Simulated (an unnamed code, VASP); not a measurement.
# Pd (Pd(100) film of 4 layers): VASP beside the unnamed code, part 2 of 2

Aim: how closely do two programs agree when they are given the same cell, functional and k mesh? The cell is taken from a series of runs on this material, whose earlier steps may have relaxed, scaled, displaced or heated it; both programs get it as it stands.

VASP 6.6.1 and the unnamed code.

So far: Starting point; VASP: zone-centre phonons, PBE.

## Step 3: unnamed code: zone-centre phonons, PBE

Level of this step: the unnamed code beside VASP: Kohn-Sham DFT, plane waves, PBE (unnamed code).

The unnamed code runs on its default PAW (the set named soft_2) files.

The same cell, functional, mesh and smearing now go to the unnamed code, which takes its cutoff from its data sets.

File input.yaml:

```yaml
crystal:
  lattice:
    - [2.7099735024, 0.0, 0.0]
    - [0.0, 2.7099735024, 0.0]
    - [0.0, 0.0, 35.4699997778]
  atoms:
    - { symbol: Pd, position: [0.0, 0.0, 0.1514958401] }
    - { symbol: Pd, position: [0.5, 0.5, 0.2085052597] }
    - { symbol: Pd, position: [0.0, 0.0, 0.2661211882] }
    - { symbol: Pd, position: [0.5, 0.5, 0.3231306078] }
  periodic: [true, true, false]
kpoints:
  mp_grid: { grid: [6, 6, 1] }
hamiltonian:
  xc: pbe
scf:
  occupations: { method: methfessel_paxton, width: 0.2 }
output:
  eigenvalues: true
phonons:
  method: dfpt
  qmesh: [2, 2, 1]
  temperatures: { t_max: 1000, t_step: 50 }
  qpath:
    path: [[0.0, 0.0, 0.0], [0.0, 0.5, 0.0], [0.5, 0.5, 0.0], [0.0, 0.0, 0.0]]
    npoints: 10
```

On the command line:

```bash
$ dft run input.yaml --threads 4 --pin off --max-ram 16384MiB --backend cpu --events-out ev --progress --plain --runs-dir out
```

Numbers of over 12 decimals in the logs are rounded to 6 here.

Output:

```text
Warning: crystal.symmetry: narrowed to the stabiliser of the run's FFT grids — unitary ops 16 → 8. A phonons.method: dfpt run fills in the rows of the dynamical matrix that it does not solve by its symmetry operations, which is exact only for operations that map its FFT grids onto themselves: filled in by any other, the frequencies could depend on the order in which like atoms are typed, or, by more than the grids' own error, on where the crystal sits among the grids' points. Excluded: 8 operations. The run can therefore solve more perturbations, solve them on more k-points, or both, and cost more. [rest of the remark cut]
Engine: dft, aarch64-unknown-linux-gnu
Pseudopotentials: kind: paw
Pseudopotential: Pd, paw, valence charge 18, recommended cutoff 420 eV (normal), Pd.paw
Functional definition: PBE
  parameter kappa = 0.804
  parameter beta = 0.066725
  exchange = pbe_x(kappa = kappa, mu = beta*pi^2/3)
  correlation = pbe_c(beta = beta)
Crystal: 4 atoms, lattice volume = 260.490 Å³
Basis set: ecut = 420 eV, 5187 PW (Γ), exchange–correlation on 40×40×480 points (8 copies of the dense FFT grid, shifted against one another)
Bands: 44, of which v1, the nominal top of the filled ones, is band 36 counted from 1 (35 counted from 0)
Symmetry: 16 space group operations
k-points: 10 of 36 (irreducible under 8 space group operations)
Non-local potential: Pd, projectors of the file, l = 0: 2, l = 1: 2, l = 2: 2, l = 3: 1
PAW form: soft (Blöchl's): semilocal exchange-correlation on the pseudo side does not see the compensation charge
PAW one-centre angular grid: Pd, 590 points (default); XC on 64 Gauss nodes
Initial density: superposition of atomic densities (neutral atoms: chi_scale 0, normalization atom), corrected by the library's trained network
Initial wavefunctions: pseudopotential atomic-orbital guess
Functional: x = pbe(κ = 0.804, μ = 0.219515), c = pbe(β = 0.066725)
SCF iter   1: F=—  HF=-27889.954630 eV  |F-HF|=—  |Δ(HF+E_count)|=         —  Δρ=8.21e-3  dr2=6.36e-1  ethr=1.77e-3  ⟨swp⟩=20.3  Hψ=3683  notcnv=0
preconditioner: auto → LDOS  [metal: Δε(μ)=0.049 eV  Ē_g=7.096 eV  σ=0.200 eV  W_gap=0.21  n_scr=24 (ndim 8)  ℏωp=14.6 eV  f_vac=0.727  D(μ)=11.21/eV (n_scr^D=98)  β→1.0]
SCF iter   2: F=—  HF=-27889.939177 eV  |F-HF|=—  |Δ(HF+E_count)|=   1.55e-2  S|Δr|=    0.00e0  Δρ=5.74e-3  dr2=2.15e-1  ethr=8.84e-4  ⟨swp⟩=2.2  Hψ=543  notcnv=0  defer=17
SCF iter   3: F=—  HF=-27889.935403 eV  |F-HF|=—  |Δ(HF+E_count)|=   3.77e-3  S|Δr|=    0.00e0  Δρ=2.39e-3  dr2=1.13e-1  ethr=2.99e-4  ⟨swp⟩=2.0  Hψ=608  notcnv=0  defer=17
SCF iter   4: F=—  HF=-27889.930704 eV  |F-HF|=—  |Δ(HF+E_count)|=   4.70e-3  S|Δr|=    0.00e0  Δρ=8.99e-4  dr2=4.53e-3  ethr=1.57e-4  ⟨swp⟩=2.0  Hψ=534  notcnv=0  defer=17
SCF iter   5: F=—  HF=-27889.931367 eV  |F-HF|=—  |Δ(HF+E_count)|=   6.63e-4  S|Δr|=    0.00e0  Δρ=2.53e-4  dr2=1.51e-4  ethr=6.29e-6  ⟨swp⟩=3.2  Hψ=781  notcnv=0  defer=17
SCF iter   6: F=—  HF=-27889.931469 eV  |F-HF|=—  |Δ(HF+E_count)|=   1.01e-4  S|Δr|=    0.00e0  Δρ=7.15e-5  dr2=1.69e-5  ethr=2.10e-7  ⟨swp⟩=3.5  Hψ=984  notcnv=0  defer=17
SCF iter   7: F=—  HF=-27889.931463 eV  |F-HF|=—  |Δ(HF+E_count)|=   5.15e-6  S|Δr|=    0.00e0  Δρ=2.65e-5  dr2=2.09e-6  ethr=2.35e-8  ⟨swp⟩=3.4  Hψ=940  notcnv=0  defer=17
SCF iter   8: F=—  HF=-27889.931364 eV  |F-HF|=—  |Δ(HF+E_count)|=   9.97e-5  S|Δr|=    0.00e0  Δρ=1.29e-5  dr2=7.61e-7  ethr=2.90e-9  ⟨swp⟩=3.1  Hψ=847  notcnv=0  defer=11
SCF iter   9: F=—  HF=-27889.931364 eV  |F-HF|=—  |Δ(HF+E_count)|=   1.63e-7  S|Δr|=    0.00e0  Δρ=4.41e-6  dr2=1.34e-7  ethr=1.06e-9  ⟨swp⟩=3.0  Hψ=792  notcnv=0  defer=11
SCF iter  10: F=—  HF=-27889.931364 eV  |F-HF|=—  |Δ(HF+E_count)|=   1.92e-8  S|Δr|=    0.00e0  Δρ=9.42e-7  dr2=4.57e-9  ethr=1.86e-10  ⟨swp⟩=2.3  Hψ=672  notcnv=0  defer=11
SCF iter  11: F=—  HF=-27889.931364 eV  |F-HF|=—  |Δ(HF+E_count)|=   2.14e-8  S|Δr|=    0.00e0  Δρ=4.43e-7  dr2=5.37e-10  ethr=6.34e-12  ⟨swp⟩=3.8  Hψ=1022  notcnv=0  defer=11
SCF iter  12: F=—  HF=-27889.931364 eV  |F-HF|=—  |Δ(HF+E_count)|=   2.20e-9  S|Δr|=    0.00e0  Δρ=1.36e-7  dr2=1.11e-10  ethr=1.00e-12  ⟨swp⟩=3.0  Hψ=798  notcnv=0  defer=11
SCF iter  13: F=-27889.931364 eV  HF=-27889.931364 eV  |F-HF|=0.00e0  |Δ(HF+E_count)|=   1.02e-9  S|Δr|=    0.00e0  Δρ=2.35e-8  dr2=1.16e-12  ethr=1.00e-12  ⟨swp⟩=23.8  Hψ=3694  notcnv=0
SCF 1 converged in 13 iterations: F = -27889.931364 eV  dr2 = 1.16e-12
  greatest PAW one-centre occupation: 0.999 electrons in one spin orbital (limit 2), on the Pd atom at site 3 (counted from 0), in its partial waves of l = 0
phonons: the bands overlap, so this run is a metal and interpolates without the dipole-dipole term. If the crystal is really an insulator or semiconductor, its LO-TO splitting is missing
NSCF: frozen V_eff on 10 k-points
NSCF: frozen V_eff on 16 k-points
DFPT response loops at q = (0, 0, 0) (fractional): preconditioner auto → none (partly filled bands, converged f_vac=0.727); β = 0.50; Broyden in place of MSR1
NSCF: frozen V_eff on 32 k-points
DFPT response loops at q = (0, -0.5, 0) (fractional): mixed as the last ones told, above
NSCF: frozen V_eff on 32 k-points
DFPT response loops at q = (-0.5, -0.5, 0) (fractional): mixed as the last ones told, above
SCF converged after 13 iterations
Stability not checked: this state was not tested for a lower state beside it, because cold or Methfessel-Paxton smearing, or corrected tetrahedra, fill the levels in a way that the test cannot read (fill_not_monotonic; see scf.lower_state_search)
Free energy (F): -27889.931364 eV
Harris-Foulkes:  -27889.931364 eV  (|F-HF|=0.00e0)
Internal energy: -27889.895051 eV  (E = F + TS)
E sigma→0 (E₀):  -27889.922286 eV
Entropy (-TS):   -0.036313 eV (-9.078 meV/atom)
Fermi energy:    -5.070132 eV
--- Per-component energies (eV) ---
  E_band       = -2314.572282
  E_kinetic    = 2053.640947
  E_local      = -404221.485561  (includes V_loc(G=0)·N_el)
  E_nonlocal   = 870.298195
  E_hartree    = 200572.767581
  E_xc         = -672.303006
  E_vxc        = -843.076383  (∫ρ·V_xc dr)
  E_paw        = -15002.058192  (= ΣΔE_a)
  E_vpaw       = -1319.485223  (= ΣTr[D̂ρ^β])
  E_aug_tail   = 0.000828  (compensation charges beyond the density's cutoff)
  E_ewald      = 188509.244158
  E_smearing   = -0.036313  (= −TS)
  E_closure    = -0.000000  (closes the sum)
  Σ components = -27889.931364   (vs F -27889.931364, Δ=0.00e0)
--- Band table (eV; the first three rows and the last of 10) ---
  k-point 0: bands = [... 32 lower, -5.5342, -5.5342, -5.4656, -5.0915, -4.9824, -4.9395, -4.9395, -4.1232, ... 4 higher]
  k-point 1: bands = [... 32 lower, -6.0341, -5.9427, -5.4171, -5.4127, -5.1293, -4.9540, -4.9145, -2.9082, ... 4 higher]
  k-point 2: bands = [... 32 lower, -5.8840, -5.6572, -5.4429, -5.3668, -5.1818, -5.0966, -3.6086, -1.0950, ... 4 higher]
  k-point 9: bands = [... 32 lower, -4.4995, -4.4995, -4.2095, -4.2095, -0.2627, -0.2627, 1.9311, 1.9311, ... 4 higher]
  ° read free of the cell's end (the report's vacuum.weakly_bound_levels)
--- Phonons (Γ-DFPT): 8 representative perturbations + reference (Σ response iterations 43) ---
  ASR residual: 3.252e-5 → 0.000e0 eV/Å²; symmetrization residual: 4.731e-5 eV/Å²
  The last average, over the group as it would stand without the narrowing to the FFT grids, took up to 9.142e-6 eV/Å² of the zone centre's force constants
  ASR residual per site (eV/Å²): 2.55e-5 3.25e-5 2.96e-5 7.27e-6
  Γ frequencies (cm⁻¹): 0.00 0.00 0.00 45.43 45.43 85.13 96.76 96.76 132.99 132.99 155.74 202.09
--- Phonons (arbitrary-q DFPT): 3 irreducible q on the 2×2×1 mesh ---
  q = [0.0000, 0.0000, 0.0000] (star 1, of the zone-centre solve; hermiticity 1.01e-5, symmetrization 2.78e-12, taken by the last average 9.81e-7): -0.00 0.00 0.00 45.43 45.43 85.13 96.76 96.76 132.99 132.99 155.74 202.09
  q = [0.0000, -0.5000, 0.0000] (star 2, 12 solved perturbations on 16 of 36 k-point pairs; hermiticity 4.44e-6, symmetrization 3.10e-9, taken by the last average 8.38e-7): 62.72 62.72 102.54 102.54 103.94 103.94 125.72 125.72 184.61 184.61 222.70 222.70
  q = [-0.5000, -0.5000, 0.0000] (star 1, 8 solved perturbations in 104 linear systems a pass and spin channel, the states on 16 of 36 k-point pairs; hermiticity 5.30e-6, symmetrization 3.24e-9, taken by the last average 5.55e-7): 99.92 99.92 144.73 144.73 159.60 159.60 160.71 160.71 197.08 197.08 222.40 222.40
  sum rule: each row above includes the acoustic sum rule's correction from the zone centre's row sums; it moved no ω² by more than (0.29 cm⁻¹)²
  mesh force constants: q→R imaginary residual 1.00e-17; ASR residual 3.252e-5 → 0.000e0 eV/Å²; symmetrization residual 5.329e-15 eV/Å²
  interpolated dispersion: 31 rows × 12 modes
  density of states and harmonic sums: on the 24×24×1 q-mesh, interpolated from the force constants of a 2×2×1 supercell (no non-analytic term)
  largest difference from the sums on the solved wave vectors: F 1.21e-1 eV, S 1.83e-4 and C_V 6.12e-5 eV/K
  zero-point energy: 0.099508 eV/cell   skipped modes (ω ≤ 0): 7, of them read as no rigid motion or as one in doubt: 4 (3.472e-2 modes/cell left out, lowest -11.27 cm⁻¹)   left out of the sums: 3.33e-3 of the cell's modes: C_V's classical limit lies that fraction below 3 k_B per atom; for a crystal, a wire or a layer, F and S can be off by more, and a phonons.interpolated_qmesh denser along its periods is the remedy for the sampling
```

The job ended after 3 min (4 threads of Arm Neoverse V1, shared host; peak memory 1.1 GiB).

In the SCF lines HF is the Harris–Foulkes energy and dr2 the Hartree energy of the density residual, in eV; the loop may stop once dr2 is under the threshold and the program's other checks hold. Hψ counts applications of the Hamiltonian.

## Step 4: Differences

Known differences besides the potentials themselves: the unnamed code cuts the interaction across the vacuum, VASP repeats the sheet with a dipole correction (LDIPOL); VASP's run holds the zone centre alone; the data sets hold 72 valence electrons in the unnamed code (on its default PAW (the set named soft_2) files) and 40 in VASP; the cutoff is 420 eV in the unnamed code and 500 eV in VASP. Total energies have different zeros and are not compared.

Both answers:

```csv
quantity,unnamed code,VASP,difference
optical mode 1 to 2 (cm⁻¹),45.4,45.6,-0.2
optical mode 3 (cm⁻¹),85.1,83.5,+1.94 %
optical mode 4 to 5 (cm⁻¹),96.8,96.6,+0.15 %
optical mode 6 to 7 (cm⁻¹),133.0,132.3,+0.56 %
optical mode 8 (cm⁻¹),155.7,155.3,+0.29 %
optical mode 9 (cm⁻¹),202.1,201.1,+0.49 %
```

Modes are paired by rising frequency, not by their patterns, so a pair may set unlike modes beside each other; they are those without the splitting of longitudinal modes. Where the cell holds vacuum, a pressure given here is an average over it and none of the material.

## Step 5: Summary of results

| Quantity | Value |
| --- | --- |
| r.m.s. difference of the optical zone-centre modes, each program's sorted by frequency (zone-centre phonons, PBE) | 0.75 cm⁻¹ |
| difference in optical mode 3 (zone-centre phonons, PBE) | +1.9 % |

**Reading.** The r.m.s. difference of the optical zone-centre modes, each program's sorted by frequency is 0.75 cm⁻¹ (zone-centre phonons, PBE). The data sets hold unlike numbers of valence electrons (72 in the unnamed code and 40 in VASP), so part of the differences may come from the potentials. Among the rows given in per cent, the largest difference of the zone-centre phonons, PBE pair is in optical mode 3, +1.9 %. What causes the difference of the zone-centre phonons, PBE pair stays open here. 1 further pair of this series is not shown here. Such differences can come from data sets, numerical settings and the points named under the comparisons, not from the functional's error against experiment.

## Rerun: the dipole correction in a response run

The run discussed here is from an earlier part, so its input isn't shown above.

The input of VASP's phonon run of Pd at PBE with ENCUT = 500 combines linear response (IBRION = 8) with the dipole correction (LDIPOL). VASP doesn't warn of that, but in this version the combination can spoil the modes that move atoms along the normal. The modes show it: a free slab can be moved in any direction at no cost, so three of them must be zero, yet only two lie within 10 cm⁻¹ of zero.

The rerun leaves the dipole correction out. Changes to INCAR:

```diff
-LDIPOL = .TRUE.
-IDIPOL = 3
-DIPOL = 0.5 0.5 0.237
-LVHAR = .TRUE.
-KPAR = 2
+KPAR = 4
```

KPAR shares the k points among the ranks. The runs of the test:

| run | LDIPOL |
| --- | --- |
| first run | on |
| rerun | off |
| finite displacements | on |

The modes in cm⁻¹, with imaginary ones negative and each column sorted, so that a row need not be the same vibration throughout:

| no. | first run | rerun | finite displacements | unnamed code, unchanged |
| --- | --- | --- | --- | --- |
| 1 | -10.4 | -0.2 | -0.1 | 0.0 |
| 2 | -0.2 | -0.2 | -0.1 | 0.0 |
| 3 | -0.2 | -0.2 | -0.1 | 0.0 |
| 4 | 45.6 | 45.6 | 45.6 | 45.4 |
| 5 | 45.6 | 45.6 | 45.6 | 45.4 |
| 6 | 83.5 | 84.6 | 84.7 | 85.1 |
| 7 | 96.6 | 96.6 | 96.4 | 96.8 |
| 8 | 96.6 | 96.6 | 96.4 | 96.8 |
| 9 | 132.3 | 132.3 | 132.5 | 133.0 |
| 10 | 132.3 | 132.3 | 132.5 | 133.0 |
| 11 | 155.3 | 154.9 | 155.0 | 155.7 |
| 12 | 201.1 | 201.1 | 201.0 | 202.1 |

Finite displacements (IBRION = 6) are an independent check, and do work with the dipole correction. Row by row, the rerun and that check differ by at most 0.3 cm⁻¹. The first run was on 2 MPI ranks of Intel Xeon Platinum 8259CL at 2.50GHz (Skylake/Cascade Lake), shared host. The new runs used another build of VASP 6.6.1, on 4 MPI ranks of AMD EPYC (Zen 4) in a virtual machine, shared host.

Row by row, the first run and the rerun differ most at no. 1 (-10.4 against -0.2 cm⁻¹). Row by row, the rerun and the unnamed code differ by at most 1.1 cm⁻¹. The new values replace the first ones. The other numbers above are still those of the first settings.

[Lines on the potential files, build, host, timing and source positions are cut from VASP's logs without a mark.]

[Logs are printed without paths, hosts, clocks, repeated set-up lines and the standing remarks that a program may print on its own settings, such as how far it seeks lower states.]

[Hosts, paths, dates, database ids (printed as entryN), source tags and the programs' standing remarks are cut or masked in the printed files.]

[VASP runs that did not converge can be left out without a line of their own.]
